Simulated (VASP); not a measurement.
# MgCdS4 (P-6m2) in VASP: notebook

Runs on MgCdS4. Level: PBE. Tasks: single point.

Program: VASP 6.6.1. These are calculated values, not measurements. Logs are shortened: lines on timing, memory, paths and dates and some standing lists are left out, and cuts for length are marked.

### Step 1. The cell of the first run

The structure is hexagonal, space group P-6m2 (No. 187). Conventional cell: a = 4.468 Å, b = 4.468 Å, c = 9.029 Å, α = 90.00°, β = 90.00°, γ = 120.00°. Within 3.4 Å of Mg (site symmetry -6m2) lie 9 S at 2.58 to 2.78 Å. Cd (site symmetry -6m2) has 3 S at 2.58 Å within 3.4 Å. Within 2.8 Å of S (site symmetry 3m) lie 4 S at 2.09 to 2.78 Å and 3 Mg at 2.78 Å. S (site symmetry -6m2) has 3 Mg at 2.58 Å and 6 S at 2.78 Å within 3.4 Å. S (site symmetry -6m2) has 3 Cd at 2.58 Å within 3.4 Å.

### Step 2. Single point, PBE

INCAR

```
SYSTEM = MgCdS4
PREC = Accurate
ENCUT = 520
EDIFF = 1E-7
ISMEAR = 0
SIGMA = 0.1
LREAL = .FALSE.
LASPH = .TRUE.
NELM = 100
ALGO = Normal
ISIF = 2
LWAVE = .FALSE.
LCHARG = .TRUE.
GGA = PE
LELF = .TRUE.
LVHAR = .TRUE.
NBANDS = 28
```

KPOINTS

```
regular mesh
0
G
  6 6 2
  0 0 0
```

POSCAR

```
MgCdS4
1.0
    4.4683637903      0.0000000000      0.0000000000
   -2.2341818952      3.8697165558      0.0000000000
    0.0000000000      0.0000000000      9.0291989360
Mg Cd S
1 1 4
Direct
    0.3333333333      0.6666666667      0.0000000000
    0.6666666667      0.3333333333      0.5000000000
    0.6666666667      0.3333333333      0.8840933378
    0.6666666667      0.3333333333      0.1159066622
    0.0000000000      0.0000000000      0.0000000000
    0.0000000000      0.0000000000      0.5000000000
```

Potentials or basis: VASP PAW PBE potentials, release 64 (Mg, Cd, S).

Command:

```
cat potpaw_PBE.64/Mg/POTCAR potpaw_PBE.64/Cd/POTCAR potpaw_PBE.64/S/POTCAR > POTCAR
mpirun -np 1 vasp_std > vasp.out
```

OUTCAR:

```text
SYSTEM = MgCdS4
   PREC = Accurate
   ENCUT = 520
   EDIFF = 1E-7
   ISMEAR = 0
   LREAL = .FALSE.
   LASPH = .TRUE.
   NELM = 100
   ISIF = 2
   GGA = PE

 ion  position               nearest neighbor table
   1  0.333  0.667  0.000-   5 2.58   5 2.58   5 2.58   3 2.78   4 2.78   3 2.78   4 2.78   3 2.78
                             4 2.78
   2  0.667  0.333  0.500-   6 2.58   6 2.58   6 2.58
   3  0.667  0.333  0.884-   4 2.09   1 2.78   5 2.78   1 2.78   5 2.78   5 2.78   1 2.78
   4  0.667  0.333  0.116-   3 2.09   1 2.78   5 2.78   1 2.78   5 2.78   5 2.78   1 2.78
   5  0.000  0.000  0.000-   1 2.58   1 2.58   1 2.58   4 2.78   3 2.78   4 2.78   3 2.78   4 2.78
                             3 2.78
   6  0.000  0.000  0.500-   2 2.58   2 2.58   2 2.58

  LATTYP: Found a hexagonal cell.
 ALAT       =     4.4683637903
 C/A-ratio  =     2.0206946792

  Lattice vectors:

 A1 = (   4.4683637903,   0.0000000000,   0.0000000000)
 A2 = (  -2.2341818952,   3.8697165558,   0.0000000000)
 A3 = (   0.0000000000,   0.0000000000,   9.0291989360)

Analysis of symmetry for initial positions (statically):
=====================================================================
 Subroutine PRICEL returns:
 Original cell was already a primitive cell.

 Routine SETGRP: Setting up the symmetry group for a
 hexagonal supercell.

 Subroutine GETGRP returns: Found 12 space group operations
 (whereof 12 operations were pure point group operations)
 out of a pool of 24 trial point group operations.

The static configuration has the point symmetry D_3h.

Analysis of symmetry for dynamics (positions and initial velocities):
=====================================================================
 Subroutine PRICEL returns:
 Original cell was already a primitive cell.

 Routine SETGRP: Setting up the symmetry group for a
 hexagonal supercell.

 Subroutine GETGRP returns: Found 12 space group operations
 (whereof 12 operations were pure point group operations)
 out of a pool of 24 trial point group operations.

The dynamic configuration has the point symmetry D_3h.

 Subroutine INISYM returns: Found 12 space group operations
 (whereof 12 operations are pure point group operations),
 and found     1 'primitive' translations

----------------------------------------------------------------------------------------

                                     Primitive cell

  volume of cell :     156.1266

  direct lattice vectors                    reciprocal lattice vectors
     4.468363790  0.000000000  0.000000000     0.223795565  0.129208430  0.000000000
    -2.234181895  3.869716556  0.000000000     0.000000000  0.258416860  0.000000000
     0.000000000  0.000000000  9.029198936     0.000000000  0.000000000  0.110751796

  length of vectors
     4.468363790  4.468363790  9.029198936     0.258416860  0.258416860  0.110751796

  position of ions in fractional coordinates (direct lattice)
     0.333333333  0.666666667  0.000000000
     0.666666667  0.333333333  0.500000000
     0.666666667  0.333333333  0.884093338
     0.666666667  0.333333333  0.115906662
     0.000000000  0.000000000  0.000000000
     0.000000000  0.000000000  0.500000000

  ion indices of the primitive-cell ions
   primitive index   ion index
                 1           1
                 2           2
                 3           3
                 4           4
                 5           5
                 6           6

----------------------------------------------------------------------------------------

 KPOINTS: regular mesh

Automatic generation of k-mesh.
 Grid dimensions read from file:
 generate k-points for:    6    6    2

 Generating k-lattice:

  Cartesian coordinates                     Fractional coordinates (reciprocal lattice)
     0.037299261  0.021534738  0.000000000     0.166666667  0.000000000  0.000000000
     0.000000000  0.043069477  0.000000000     0.000000000  0.166666667  0.000000000
     0.000000000  0.000000000  0.055375898     0.000000000  0.000000000  0.500000000

  Length of vectors
     0.043069477  0.043069477  0.055375898

  Shift w.r.t. Gamma in fractional coordinates (k-lattice)
     0.000000000  0.000000000  0.000000000

 Subroutine IBZKPT returns following result:
 ===========================================

 Found     14 irreducible k-points:

 Following reciprocal coordinates:
            Coordinates               Weight
  0.000000  0.000000  0.000000      1.000000
  0.166667 -0.000000  0.000000      6.000000
  0.333333 -0.000000  0.000000      6.000000
  0.500000  0.000000  0.000000      3.000000
  0.166667  0.166667  0.000000      6.000000
  0.333333  0.166667  0.000000     12.000000
  0.333333  0.333333  0.000000      2.000000
  0.000000  0.000000  0.500000      1.000000
  0.166667 -0.000000  0.500000      6.000000
  0.333333 -0.000000  0.500000      6.000000
  0.500000  0.000000  0.500000      3.000000
  0.166667  0.166667  0.500000      6.000000
  0.333333  0.166667  0.500000     12.000000
  0.333333  0.333333  0.500000      2.000000
   k-points           NKPTS =     14   k-points in BZ     NKDIM =     14   number of bands    NBANDS=     28
   number of dos      NEDOS =    301   number of ions     NIONS =      6
   total plane-waves  NPLWV =  90720
   dimension x,y,z NGX =    36 NGY =   36 NGZ =   70
   dimension x,y,z NGXF=    72 NGYF=   72 NGZF=  140
   ions per type =               1   1   4
   NGX,Y,Z   is equivalent  to a cutoff of  13.39, 13.39, 12.89 a.u.
   NGXF,Y,Z  is equivalent  to a cutoff of  26.79, 26.79, 25.78 a.u.
 SYSTEM =  MgCdS4
   PREC   = accura    normal or accurate (medium, high low for compatibility)
   ISTART =      0    job   : 0-new  1-cont  2-samecut
   ICHARG =      2    charge: 1-file 2-atom 10-const
   ISPIN  =      1    spin polarized calculation?
   LNONCOLLINEAR =      F non collinear calculations
   LSORBIT =      F    spin-orbit coupling
   LASPH  =      T    aspherical Exc in radial PAW
   ENCUT  =  520.0 eV  38.22 Ry    6.18 a.u.   8.31  8.31 16.79*2*pi/ulx,y,z
   NELM   =    100;   NELMIN=  2; NELMDL= -5     # of ELM steps
   EDIFF  = 0.1E-06   stopping-criterion for ELM
   LREAL  =      F    real-space projection
   EDIFFG = 0.1E-05   stopping-criterion for IOM
   NSW    =      0    number of steps for IOM
   IBRION =     -1    ionic relax: 0-MD 1-quasi-New 2-CG
   NFREE  =      0    steps in history (QN), initial steepest desc. (CG)
   ISIF   =      2    stress and relaxation
   ISYM   =      2    0-nonsym 1-usesym 2-fastsym
   POTIM  = 0.5000    time-step for ionic-motion
   TEBEG  =    0.0;   TEEND  =   0.0 temperature during run
   PSTRESS=    0.0 pullay stress
   NELECT =      38.0000    total number of electrons
   NUPDOWN=      -1.0000    fix difference up-down
   EMIN   =  10.00;   EMAX   =-10.00  energy-range for DOS
   EFERMI =   0.00;   METHOD = LEGACY
   ISMEAR =     0;   SIGMA  =   0.10  broadening in eV -4-tet -1-fermi 0-gaus
   EFERMI_NEDOS =   21; number of points for ismear=-14 and -15
   IALGO  =     38    algorithm
   IMIX   =      4    mixing-type and parameters
     AMIX     =   0.40;   BMIX     =  1.00
     AMIX_MAG =   1.60;   BMIX_MAG =  1.00
  volume/ion in A,a.u.               =      26.02       175.60
  Fermi-wavevector in a.u.,A,eV,Ry     =   1.022140  1.931565 14.214962  1.044770
  Thomas-Fermi vector in A             =   2.155803
   LORBIT       =      0    0 simple, 1 ext, 2 COOP (PROOUT), +10 PAW based schemes
   GGA     = PE    functional components
   LHFCALC =     F    Hartree Fock is set to
   AEXX    =    0.0000 exact exchange contribution
   IVDW    =     0    specifies the selected vdW correction
   LEPSILON=     F    determine dielectric tensor
   LRPA    =     F    only Hartree local field effects (RPA)
 non-spin polarized calculation
 Gauss-broadening in eV      SIGMA  =   0.10
  energy-cutoff  :      520.00
  volume of cell :      156.13
 maximum number of plane-waves:      4222
 NGX is ok and might be reduce to    36
   NGX = 17   NGY = 17   NGZ = 33

 number of electron      37.9999992 magnetization

 Free energy of the ion-electron system (eV)
  ---------------------------------------------------
  ext. energy  EPLUGINS =         0.00000000
  ---------------------------------------------------
  free energy    TOTEN  =       -19.11680773 eV

  energy without entropy =      -19.09250619  energy(sigma->0) =      -19.10465696

 E-fermi :   2.2199     XC(G=0):  -8.2523

 val. band max:        2.2178796192   @ k =   0.5000   0.0000   0.0000
 cond. band min:       2.2315887879   @ k =   0.1667   0.1667   0.5000
 fundamental gap:      0.0137091687
 Fermi energy:         2.2199019307

 k-point     1 :       0.0000    0.0000    0.0000
  band No.  band energies     occupation
      1     -14.0723      2.00000
      2     -10.1426      2.00000
      3      -9.2417      2.00000
      4      -9.2006      2.00000
      5      -6.4347      2.00000
      6      -6.4347      2.00000
[... 20 lines left out ...]
     27       8.3997      0.00000
     28       8.8944      0.00000

 k-point     2 :       0.1667   -0.0000    0.0000
  band No.  band energies     occupation
      1     -13.9432      2.00000
      2     -10.0821      2.00000
      3      -9.5529      2.00000
      4      -9.1884      2.00000
      5      -6.4164      2.00000
      6      -6.3890      2.00000
[... 20 lines left out ...]
     27       8.0946      0.00000
     28       8.8061      0.00000

 k-point     3 :       0.3333   -0.0000    0.0000
  band No.  band energies     occupation
      1     -13.6345      2.00000
      2     -10.2413      2.00000
      3      -9.9596      2.00000
      4      -9.0763      2.00000
      5      -6.3591      2.00000
      6      -6.2929      2.00000
[... 306 lines left out ...]
      3      -9.9011      2.00000
      4      -9.0264      2.00000
      5      -6.3312      2.00000
      6      -6.2374      2.00000
[... 20 lines left out ...]
     27       8.3749      0.00000
     28       8.4905      0.00000

 k-point    14 :       0.3333    0.3333    0.5000
  band No.  band energies     occupation
      1     -13.3370      2.00000
      2     -10.7402      2.00000
      3      -9.8697      2.00000
      4      -8.9985      2.00000
      5      -6.3244      2.00000
      6      -6.2276      2.00000
[... 20 lines left out ...]
     27       7.8641      0.00000
     28       8.6530      0.00000

------------------------ aborting loop because EDIFF is reached ----------------------------------------

  FORCE on cell =-STRESS in cart. coord.  units (eV):
  Direction    XX          YY          ZZ          XY          YZ          ZX
  --------------------------------------------------------------------------------------
  -------------------------------------------------------------------------------------
  Total       -0.0641965     -0.0641965     -0.0600374      0.0000000      0.0000000      0.0000000
  in kB       -0.6587871     -0.6587871     -0.6161065      0.0000000      0.0000000      0.0000000
  external PRESSURE =      -0.6445602 kB  Pullay stress =       0.0000000 kB

 VOLUME and BASIS-vectors are now :
 -----------------------------------------------------------------------------
  energy-cutoff  :      520.00
  volume of cell :      156.13
      direct lattice vectors                 reciprocal lattice vectors
     4.468363790  0.000000000  0.000000000     0.223795565  0.129208430  0.000000000
    -2.234181895  3.869716556  0.000000000     0.000000000  0.258416860  0.000000000
     0.000000000  0.000000000  9.029198936     0.000000000  0.000000000  0.110751796

 POSITION                                       TOTAL-FORCE (eV/Angst)
 -----------------------------------------------------------------------------------
     -0.00000      2.57981      0.00000         0.000000      0.000000      0.000000
      2.23418      1.28991      4.51460         0.000000     -0.000000      0.000000
      2.23418      1.28991      7.98265         0.000000     -0.000000      0.131253
      2.23418      1.28991      1.04654        -0.000000     -0.000000     -0.131253
      0.00000      0.00000      0.00000        -0.000000      0.000000      0.000000
      0.00000      0.00000      4.51460        -0.000000      0.000000      0.000000
 -----------------------------------------------------------------------------------
    total drift:                               -0.000000      0.000000      0.000000

  FREE ENERGIE OF THE ION-ELECTRON SYSTEM (eV)
  ---------------------------------------------------
  free  energy   TOTEN  =       -19.1168077277 eV

  energy  without entropy=      -19.0925061930  energy(sigma->0) =      -19.10465696
```

It took 66 s on 1 thread of Intel Xeon Platinum 8488C (Sapphire Rapids), shared host; peak memory 0.31 GiB.

What came out:

```
Free energy            : -19.1168 eV
Pressure               : -0.1 GPa
Largest force          : 0.131 eV/Å
Band gap on the k mesh : zero (band 19 reaches 3.02 eV, above the bottom of band 20 at 0.93 eV)
```

Forces in eV/Å, atoms in the order of the input:
```
Mg   0.000  0.000  0.000
Cd   0.000  0.000  0.000
S    0.000  0.000  0.131
S    0.000  0.000 -0.131
S    0.000  0.000  0.000
S    0.000  0.000  0.000
```

Levels at points of the mesh, in eV from the Fermi level:
| k point | band 16 | band 17 | band 18 | band 19 | band 20 | band 21 | band 22 | band 23 |
| --- | --- | --- | --- | --- | --- | --- | --- | --- |
| (0.00, 0.00, 0.00) | -1.89 | -1.40 | -1.40 | -1.29 | -1.29 | 0.06 | 1.91 | 2.28 |
| (0.50, 0.00, 0.00) | -1.63 | -1.30 | -1.02 | 0.00 | 0.06 | 1.34 | 2.12 | 3.71 |
| (0.00, 0.00, 0.50) | -1.83 | -1.47 | -1.47 | -1.22 | -1.22 | -0.43 | 2.30 | 2.69 |
| (0.50, 0.00, 0.50) | -1.59 | -1.41 | -0.93 | -0.01 | 0.03 | 1.50 | 3.03 | 3.52 |

### Step 3. Single point, PBE

This run uses another cell than the first one, of 27.74 Å³/atom, 1.066 times its volume.

INCAR

```
SYSTEM = MgCdS4
  ALGO = Normal
  EDIFF = 1E-6
  ENCUT = 520
  GGA = PE
  ISIF = 2
  ISMEAR = 0
  LASPH = .TRUE.
  LCHARG = .FALSE.
  LREAL = .FALSE.
  LWAVE = .FALSE.
  NBANDS = 28
  NELM = 80
  PREC = Accurate
  SIGMA = 0.1
```

KPOINTS

```
k-points
0
G
  6 6 2
  0 0 0
```

POSCAR

```
MgCdS4
1.0
    4.9591744400      0.0000000000      0.0000000000
   -2.4795872200      4.2947710400      0.0000000000
    0.0000000000      0.0000000000      7.8135381600
Mg Cd S
1 1 4
Direct
    0.3333333300      0.6666666700      0.0000000000
    0.6666666700      0.3333333300      0.5000000000
    0.6666666700      0.3333333300      0.7811462200
    0.6666666700      0.3333333300      0.2188537800
    0.0000000000      0.0000000000      0.0000000000
    0.0000000000      0.0000000000      0.5000000000
```

Potentials or basis: VASP PAW PBE potentials, release 64 (Mg, Cd, S).

Command:

```
cat potpaw_PBE.64/Mg/POTCAR potpaw_PBE.64/Cd/POTCAR potpaw_PBE.64/S/POTCAR > POTCAR
mpirun -np 1 vasp_std > vasp.out
```

Run time: 1.7 min. Hardware: 1 thread of Intel Xeon Platinum 8488C (Sapphire Rapids), shared host; peak memory 0.32 GiB.

It converged, with:

- Free energy: -15.9442 eV
- Pressure: -1.9 GPa
- Largest force: 3.457 eV/Å
- Band gap on the k mesh: zero (band 19 reaches 1.21 eV, above the bottom of band 20 at 0.40 eV)

Forces in eV/Å, atoms in the order of the input:
```
Mg   0.000  0.000  0.000
Cd   0.000  0.000  0.000
S    0.000  0.000  3.457
S    0.000  0.000 -3.457
S    0.000  0.000  0.000
S    0.000  0.000  0.000
```

Stress tensor (GPa, compression positive):
```
-8.03  0.00  0.00
 0.00 -8.03  0.00
 0.00  0.00 10.44
```

Levels at points of the mesh, in eV from the Fermi level:
| k point | band 17 | band 18 | band 19 | band 20 | band 21 | band 22 |
| --- | --- | --- | --- | --- | --- | --- |
| (0.00, 0.00, 0.00) | -0.64 | -0.64 | -0.50 | -0.50 | 0.37 | 1.60 |
| (0.50, 0.00, 0.00) | -0.80 | -0.20 | -0.10 | 0.11 | 0.18 | 3.11 |
| (0.00, 0.00, 0.50) | -0.65 | -0.65 | -0.59 | -0.38 | -0.38 | 2.05 |
| (0.50, 0.00, 0.50) | -0.53 | -0.31 | 0.09 | 0.23 | 0.56 | 3.31 |

Caveat: the k points lie up to 0.40 Å⁻¹ apart; forces of over 1 eV/Å act on the atoms, so gaps and moduli don't describe the material at rest.

### Step 4. Single point, PBE

INCAR

```
SYSTEM = MgCdS4
PREC = Accurate
ENCUT = 600
EDIFF = 1E-6
ISMEAR = 0
SIGMA = 0.1
LREAL = .FALSE.
LASPH = .TRUE.
NELM = 120
ALGO = Normal
ISIF = 2
LWAVE = .FALSE.
LCHARG = .TRUE.
GGA = PE
LELF = .TRUE.
LVHAR = .TRUE.
NBANDS = 36
GGA_COMPAT = .FALSE.
```

KPOINTS

```
regular mesh
0
G
  6 6 2
  0 0 0
```

POSCAR

```
MgCdS4
1.0
    4.4683637903      0.0000000000      0.0000000000
   -2.2341818952      3.8697165558      0.0000000000
    0.0000000000      0.0000000000      9.0291989360
Mg Cd S
1 1 4
Direct
    0.3333333333      0.6666666667      0.0000000000
    0.6666666667      0.3333333333      0.5000000000
    0.6666666667      0.3333333333      0.8840933378
    0.6666666667      0.3333333333      0.1159066622
    0.0000000000      0.0000000000      0.0000000000
    0.0000000000      0.0000000000      0.5000000000
```

Potentials or basis: VASP PAW PBE potentials, release 64 (Mg_sv, Cd_sv_GW, S).

Command:

```
cat potpaw_PBE.64/Mg_sv/POTCAR potpaw_PBE.64/Cd_sv_GW/POTCAR potpaw_PBE.64/S/POTCAR > POTCAR
mpirun -np 1 vasp_std > vasp.out
```

It took 1.9 min on 1 thread of Intel Xeon Platinum 8488C (Sapphire Rapids), shared host; peak memory 0.36 GiB.

The run converged. Its results:

```
Free energy            : -19.2036 eV
Pressure               : -0.2 GPa
Largest force          : 0.128 eV/Å
Band gap on the k mesh : zero (band 27 reaches 3.48 eV, above the bottom of band 28 at 1.40 eV)
```

Forces in eV/Å, atoms in the order of the input:
```
Mg   0.000  0.000  0.000
Cd   0.000  0.000  0.000
S    0.000  0.000  0.128
S    0.000  0.000 -0.128
S    0.000  0.000  0.000
S    0.000  0.000  0.000
```

Levels at points of the mesh, in eV from the Fermi level:
| k point | band 24 | band 25 | band 26 | band 27 | band 28 | band 29 | band 30 | band 31 |
| --- | --- | --- | --- | --- | --- | --- | --- | --- |
| (0.00, 0.00, 0.00) | -1.89 | -1.40 | -1.40 | -1.29 | -1.29 | 0.07 | 1.91 | 2.31 |
| (0.50, 0.00, 0.00) | -1.63 | -1.30 | -1.02 | 0.00 | 0.06 | 1.34 | 2.12 | 3.73 |
| (0.00, 0.00, 0.50) | -1.84 | -1.47 | -1.47 | -1.22 | -1.22 | -0.43 | 2.34 | 2.68 |
| (0.50, 0.00, 0.50) | -1.59 | -1.41 | -0.93 | -0.01 | 0.03 | 1.50 | 3.03 | 3.53 |

Caveat: the cutoff is under 1.25 times the usual one of these potentials, so pressure, stress and relaxed cells hold a basis-set (Pulay) error.

### Step 5. Overview

```csv
potentials or basis,cell,cutoff (eV),second run,gap on the mesh (eV),pressure (GPa),largest force (eV/Å)
"VASP PAW PBE potentials, release 64 (Mg, Cd, S)","a = 4.468, b = 4.468, c = 9.029 Å, angles 90.0, 90.0, 120.0°, 6 atoms",520,-,none,-0.1,0.13
"VASP PAW PBE potentials, release 64 (Mg, Cd, S)","a = 4.959, b = 4.959, c = 7.814 Å, angles 90.0, 90.0, 120.0°, 6 atoms",520,-,none,-1.9,3.46
"VASP PAW PBE potentials, release 64 (Mg_sv, Cd_sv_GW, S)","a = 4.468, b = 4.468, c = 9.029 Å, angles 90.0, 90.0, 120.0°, 6 atoms",600,valence_matched,none,-0.2,0.13
```

Alike in all rows: task single point; level PBE; no spin polarisation; k mesh 6 × 6 × 2; smearing gaussian 0.1 eV.

Caveats: some runs use coarse meshes; forces of over 1 eV/Å act on the atoms, so gaps and moduli don't describe the material at rest (some runs); the cutoff is under 1.25 times the usual one of these potentials, so pressure, stress and relaxed cells hold a basis-set (Pulay) error (some runs).

Absolute energies hang on the potentials; compare differences alone.

The «fundamental gap» in VASP's log is the distance between the sampled levels on either side of the Fermi energy, which even a metal has on a finite mesh.

Checking the settings:

A setting needs another look in one of the VASP runs behind these results (MgCdS4, PBE, 6×6×2 mesh, Mg_sv Cd_sv_GW). ENCUT = 600 eV leaves little margin over the default cutoff (ENMAX) of the Mg_sv potential. An incomplete basis shows most in the stress, where it acts as a false pressure (Pulay stress), and so also in a relaxed cell. The usual choice for stresses is about 1.3 times the largest ENMAX.

So the calculation was run again with this line in the INCAR, and nothing else changed:

```
ENCUT = 650
```

|  | first run | second run |
| --- | --- | --- |
| pressure (GPa) | -0.19 | -0.13 |
| largest force on an atom (eV/Å) | 0.128 | 0.128 |

Here the changes are small in absolute terms, which could only be known by checking.

Both runs used VASP 6.6.1, the later one in a build with local bug fixes that don't change this comparison. The second took 171 s on one core of an Intel Xeon Platinum 8375C, on a shared host.
